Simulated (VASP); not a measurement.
# SrMg3O4 (P4/mmm) in VASP: a series of runs, part 2 of 2

VASP 6.6.1.

## 5. Single point, PBEsol

INCAR reads:

```
SYSTEM = SrMg3O4
PREC = Accurate
ENCUT = 750
EDIFF = 1E-6
ISMEAR = 0
SIGMA = 0.1
LREAL = .False.
LASPH = .True.
NELM = 120
ALGO = Normal
ISIF = 2
LWAVE = .False.
LCHARG = .False.
GGA = PS
NBANDS = 42
GGA_COMPAT = .False.
```

KPOINTS reads:

```
Automatic mesh
0
Gamma
  6 6 2
  0 0 0
```

POSCAR reads:

```
SrMg3O4
1.0
    3.3014960000      0.0000000000      0.0000000000
    0.0000000000      3.3014960000      0.0000000000
    0.0000000000      0.0000000000      8.9796080000
Sr Mg O
1 3 4
Direct
    0.0000000000      0.0000000000      0.0000000000
    0.5000000000      0.5000000000      0.7276530000
    0.0000000000      0.0000000000      0.5000000000
    0.5000000000      0.5000000000      0.2723470000
    0.0000000000      0.0000000000      0.2749840000
    0.5000000000      0.5000000000      0.0000000000
    0.0000000000      0.0000000000      0.7250160000
    0.5000000000      0.5000000000      0.5000000000
```

Potentials or basis: VASP PAW PBE potentials, release 64 (Sr_sv, Mg_sv, O).

On the command line:

```sh
> cat potpaw_PBE.64/Sr_sv/POTCAR potpaw_PBE.64/Mg_sv/POTCAR potpaw_PBE.64/O/POTCAR > POTCAR
> mpirun -np 1 vasp_std > vasp.out
```

OUTCAR:

```text
SYSTEM = SrMg3O4
   PREC = Accurate
   ENCUT = 750
   EDIFF = 1E-6
   ISMEAR = 0
   LREAL = .False.
   LASPH = .True.
   NELM = 120
   ISIF = 2
   GGA = PS

 ion  position               nearest neighbor table
   1  0.000  0.000  0.000-   6 2.33   6 2.33   6 2.33   6 2.33   7 2.47   5 2.47   4 3.38   4 3.38
                             2 3.38   4 3.38   2 3.38   2 3.38   4 3.38   2 3.38
   2  0.500  0.500  0.728-   8 2.04   1 3.38   1 3.38   1 3.38   1 3.38
   3  0.000  0.000  0.500-   5 2.02   7 2.02
   4  0.500  0.500  0.272-   8 2.04   1 3.38   1 3.38   1 3.38   1 3.38
   5  0.000  0.000  0.275-   3 2.02   1 2.47
   6  0.500  0.500  0.000-   1 2.33   1 2.33   1 2.33   1 2.33
   7  0.000  0.000  0.725-   3 2.02   1 2.47
   8  0.500  0.500  0.500-   2 2.04   4 2.04

  LATTYP: Found a simple tetragonal cell.
 ALAT       =     3.3014960000
 C/A-ratio  =     2.7198603300

  Lattice vectors:

 A1 = (   3.3014960000,   0.0000000000,   0.0000000000)
 A2 = (   0.0000000000,   3.3014960000,   0.0000000000)
 A3 = (   0.0000000000,   0.0000000000,   8.9796080000)

Analysis of symmetry for initial positions (statically):
=====================================================================
 Subroutine PRICEL returns:
 Original cell was already a primitive cell.

 Routine SETGRP: Setting up the symmetry group for a
 simple tetragonal supercell.

 Subroutine GETGRP returns: Found 16 space group operations
 (whereof 16 operations were pure point group operations)
 out of a pool of 16 trial point group operations.

The static configuration has the point symmetry D_4h.

Analysis of symmetry for dynamics (positions and initial velocities):
=====================================================================
 Subroutine PRICEL returns:
 Original cell was already a primitive cell.

 Routine SETGRP: Setting up the symmetry group for a
 simple tetragonal supercell.

 Subroutine GETGRP returns: Found 16 space group operations
 (whereof 16 operations were pure point group operations)
 out of a pool of 16 trial point group operations.

The dynamic configuration has the point symmetry D_4h.

 Subroutine INISYM returns: Found 16 space group operations
 (whereof 16 operations are pure point group operations),
 and found     1 'primitive' translations

----------------------------------------------------------------------------------------

                                     Primitive cell

  volume of cell :      97.8766

  direct lattice vectors                    reciprocal lattice vectors
     3.301496000  0.000000000  0.000000000     0.302892992  0.000000000  0.000000000
     0.000000000  3.301496000  0.000000000     0.000000000  0.302892992  0.000000000
     0.000000000  0.000000000  8.979608000     0.000000000  0.000000000  0.111363436

  length of vectors
     3.301496000  3.301496000  8.979608000     0.302892992  0.302892992  0.111363436

  position of ions in fractional coordinates (direct lattice)
     0.000000000  0.000000000  0.000000000
     0.500000000  0.500000000  0.727653000
     0.000000000  0.000000000  0.500000000
     0.500000000  0.500000000  0.272347000
     0.000000000  0.000000000  0.274984000
     0.500000000  0.500000000  0.000000000
     0.000000000  0.000000000  0.725016000
     0.500000000  0.500000000  0.500000000
[... 44 lines left out ...]
  0.166667  0.166667  0.000000      4.000000
  0.333333  0.166667  0.000000      8.000000
[... 12 lines left out ...]
  0.500000  0.333333  0.500000      4.000000
  0.500000  0.500000  0.500000      1.000000
   k-points           NKPTS =     20   k-points in BZ     NKDIM =     20   number of bands    NBANDS=     42
   number of dos      NEDOS =    301   number of ions     NIONS =      8
   total plane-waves  NPLWV =  72000
   dimension x,y,z NGX =    30 NGY =   30 NGZ =   80
   dimension x,y,z NGXF=    60 NGYF=   60 NGZF=  160
   ions per type =               1   3   4
   NGX,Y,Z   is equivalent  to a cutoff of  15.11, 15.11, 14.81 a.u.
   NGXF,Y,Z  is equivalent  to a cutoff of  30.21, 30.21, 29.62 a.u.
 SYSTEM =  SrMg3O4
   PREC   = accura    normal or accurate (medium, high low for compatibility)
   ISTART =      0    job   : 0-new  1-cont  2-samecut
   ICHARG =      2    charge: 1-file 2-atom 10-const
   ISPIN  =      1    spin polarized calculation?
   LNONCOLLINEAR =      F non collinear calculations
   LSORBIT =      F    spin-orbit coupling
   LASPH  =      T    aspherical Exc in radial PAW
   ENCUT  =  750.0 eV  55.12 Ry    7.42 a.u.   7.37  7.37 20.05*2*pi/ulx,y,z
   NELM   =    120;   NELMIN=  2; NELMDL= -5     # of ELM steps
   EDIFF  = 0.1E-05   stopping-criterion for ELM
   LREAL  =      F    real-space projection
   EDIFFG = 0.1E-04   stopping-criterion for IOM
   NSW    =      0    number of steps for IOM
   IBRION =     -1    ionic relax: 0-MD 1-quasi-New 2-CG
   NFREE  =      0    steps in history (QN), initial steepest desc. (CG)
   ISIF   =      2    stress and relaxation
   ISYM   =      2    0-nonsym 1-usesym 2-fastsym
   POTIM  = 0.5000    time-step for ionic-motion
   TEBEG  =    0.0;   TEEND  =   0.0 temperature during run
   PSTRESS=    0.0 pullay stress
   NELECT =      64.0000    total number of electrons
   NUPDOWN=      -1.0000    fix difference up-down
   EMIN   =  10.00;   EMAX   =-10.00  energy-range for DOS
   EFERMI =   0.00;   METHOD = LEGACY
   ISMEAR =     0;   SIGMA  =   0.10  broadening in eV -4-tet -1-fermi 0-gaus
   EFERMI_NEDOS =   21; number of points for ismear=-14 and -15
   IALGO  =     38    algorithm
   IMIX   =      4    mixing-type and parameters
     AMIX     =   0.40;   BMIX     =  1.00
     AMIX_MAG =   1.60;   BMIX_MAG =  1.00
  volume/ion in A,a.u.               =      12.23        82.56
  Fermi-wavevector in a.u.,A,eV,Ry     =   1.420938  2.685184 27.471051  2.019065
  Thomas-Fermi vector in A             =   2.541801
   LORBIT       =      0    0 simple, 1 ext, 2 COOP (PROOUT), +10 PAW based schemes
   GGA     = PS    functional components
   LHFCALC =     F    Hartree Fock is set to
   AEXX    =    0.0000 exact exchange contribution
   IVDW    =     0    specifies the selected vdW correction
   LEPSILON=     F    determine dielectric tensor
   LRPA    =     F    only Hartree local field effects (RPA)
 non-spin polarized calculation
 Gauss-broadening in eV      SIGMA  =   0.10
  energy-cutoff  :      750.00
  volume of cell :       97.88
 maximum number of plane-waves:      4609
 NGX is ok and might be reduce to    30
   NGX = 15   NGY = 15   NGZ = 41

 number of electron      64.0000044 magnetization

 Free energy of the ion-electron system (eV)
  ---------------------------------------------------
  ext. energy  EPLUGINS =         0.00000000
  ---------------------------------------------------
  free energy    TOTEN  =       -48.07997198 eV

  energy without entropy =      -48.07997198  energy(sigma->0) =      -48.07997198

 E-fermi :   3.1383     XC(G=0): -10.7108

 val. band max:        2.4655371429   @ k =   0.5000   0.5000   0.0000
 cond. band min:       4.5354302733   @ k =   0.0000   0.0000   0.0000
 fundamental gap:      2.0698931304
 Fermi energy:         3.1382575538

 k-point     1 :       0.0000    0.0000    0.0000
  band No.  band energies     occupation
      1     -71.3705      2.00000
      2     -71.3705      2.00000
      3     -70.5836      2.00000
      4     -38.3254      2.00000
      5     -38.3254      2.00000
      6     -38.3253      2.00000
[... 889 lines left out ...]
     41      11.9825      0.00000
     42      12.2077      0.00000

------------------------ aborting loop because EDIFF is reached ----------------------------------------

  FORCE on cell =-STRESS in cart. coord.  units (eV):
  Direction    XX          YY          ZZ          XY          YZ          ZX
  --------------------------------------------------------------------------------------
  -------------------------------------------------------------------------------------
  Total       -2.4867843     -2.4867843     -2.8073006      0.0000000      0.0000000     -0.0000000
  in kB      -40.7070626    -40.7070626    -45.9537091      0.0000000      0.0000000     -0.0000000
  external PRESSURE =     -42.4559448 kB  Pullay stress =       0.0000000 kB

 VOLUME and BASIS-vectors are now :
 -----------------------------------------------------------------------------
  energy-cutoff  :      750.00
  volume of cell :       97.88
      direct lattice vectors                 reciprocal lattice vectors
     3.301496000  0.000000000  0.000000000     0.302892992  0.000000000  0.000000000
     0.000000000  3.301496000  0.000000000     0.000000000  0.302892992  0.000000000
     0.000000000  0.000000000  8.979608000     0.000000000  0.000000000  0.111363436

 POSITION                                       TOTAL-FORCE (eV/Angst)
 -----------------------------------------------------------------------------------
      0.00000      0.00000      0.00000        -0.000000     -0.000000      0.000000
      1.65075      1.65075      6.53404         0.000000      0.000000     -0.082696
      0.00000      0.00000      4.48980        -0.000000     -0.000000      0.000000
      1.65075      1.65075      2.44557        -0.000000      0.000000      0.082696
      0.00000      0.00000      2.46925        -0.000000     -0.000000      0.037413
      1.65075      1.65075      0.00000        -0.000000     -0.000000      0.000000
      0.00000      0.00000      6.51036        -0.000000     -0.000000     -0.037413
      1.65075      1.65075      4.48980        -0.000000     -0.000000      0.000000
 -----------------------------------------------------------------------------------
    total drift:                                0.000000      0.000000      0.000000

  FREE ENERGIE OF THE ION-ELECTRON SYSTEM (eV)
  ---------------------------------------------------
  free  energy   TOTEN  =       -48.0799719830 eV

  energy  without entropy=      -48.0799719830  energy(sigma->0) =      -48.07997198
```

It took 2.1 min on 1 thread of Intel Xeon Platinum 8259CL at 2.50GHz (Skylake/Cascade Lake), shared host; peak memory 0.32 GiB.

What came out:

```yaml
Free_energy: -48.0800 eV
Pressure: -4.2 GPa
Largest_force: 0.083 eV/Å
Band_gap_on_the_k_mesh: 2.07 eV (least direct gap 2.26 eV)
```

Forces in eV/Å, atoms in the order of the input:
```
Sr   0.000  0.000  0.000
Mg   0.000  0.000 -0.083
Mg   0.000  0.000  0.000
Mg   0.000  0.000  0.083
O    0.000  0.000  0.037
O    0.000  0.000  0.000
O    0.000  0.000 -0.037
O    0.000  0.000  0.000
```

Stress tensor (GPa, compression positive):
```
-4.07  0.00  0.00
 0.00 -4.07  0.00
 0.00  0.00 -4.60
```

Caveat: the cell stands under tension; the PAW data sets were made with another functional, which shifts forces and pressure a little. A k mesh can miss the band edges.

## 6. Overview

| cell | k mesh | cutoff (eV) | smearing | mended | gap on the mesh (eV) | pressure (GPa) | largest force (eV/Å) |
| --- | --- | --- | --- | --- | --- | --- | --- |
| a = 3.301, b = 3.301, c = 8.980 Å, 8 atoms | 6 × 6 × 2 | 600 | gaussian 0.1 eV | - | 2.08 | -4.1 | 0.08 |
| a = 3.259, b = 3.259, c = 8.875 Å, 8 atoms | 8 × 8 × 4 | 600 | gaussian 0.02 eV | - | 2.18 | 0.4 | 0.02 |
| a = 3.259, b = 3.259, c = 8.875 Å, 8 atoms | 8 × 8 × 4 | 750 | gaussian 0.05 eV | yes | 2.17 | 0.2 | 0.03 |
| a = 3.301, b = 3.301, c = 8.980 Å, 8 atoms | 6 × 6 × 2 | 750 | gaussian 0.1 eV | yes | 2.07 | -4.2 | 0.08 |

Alike in all rows: task single point; level PBEsol; potentials or basis VASP PAW PBE potentials, release 64 (Sr_sv, Mg_sv, O); no spin polarisation.

Caveats: the PAW data sets were made with another functional, which shifts forces and pressure a little; the cutoff is under 1.25 times the usual one of these potentials, so pressure, stress and relaxed cells hold a basis-set (Pulay) error (at least some runs); the cell stands under tension (at least some runs).

Total energies depend on the potentials used, so only differences within one code and one set of settings carry meaning.

A closer look at the VASP input:

A setting needs another look in some of the VASP runs behind these results. With these potentials the plane-wave cutoff is too low for an accurate stress. An incomplete basis shows most in the stress, where it acts as a false pressure (Pulay stress), and so also in a relaxed cell. The usual choice for stresses is about 1.3 times the largest ENMAX.

The runs in the next table were repeated with the change shown and all else as before. No other runs are compared here.

| run | change | quantity | first run | second run |
| --- | --- | --- | --- | --- |
| SrMg3O4, PBEsol, 8×8×4 mesh, Sr_sv Mg_sv; its input isn't in this part, but step 6 uses its results | ENCUT 600 → 650 | pressure (GPa) | 0.37 | 0.15 |
| SrMg3O4, PBEsol, 6×6×2 mesh, Sr_sv Mg_sv; its input isn't in this part, but step 6 uses its results | ENCUT 600 → 650 | pressure (GPa) | -4.11 | -4.32 |

As far as this setting goes, the second runs' values are the better ones. The other settings and the input cells are as before, and weren't tested. What the text above works out from the first values needs another look.

All runs used VASP 6.6.1, the later ones in a build with local bug fixes that don't change this comparison. The second runs took 115 s to 180 s each on one core of an Intel Xeon, on a shared host.
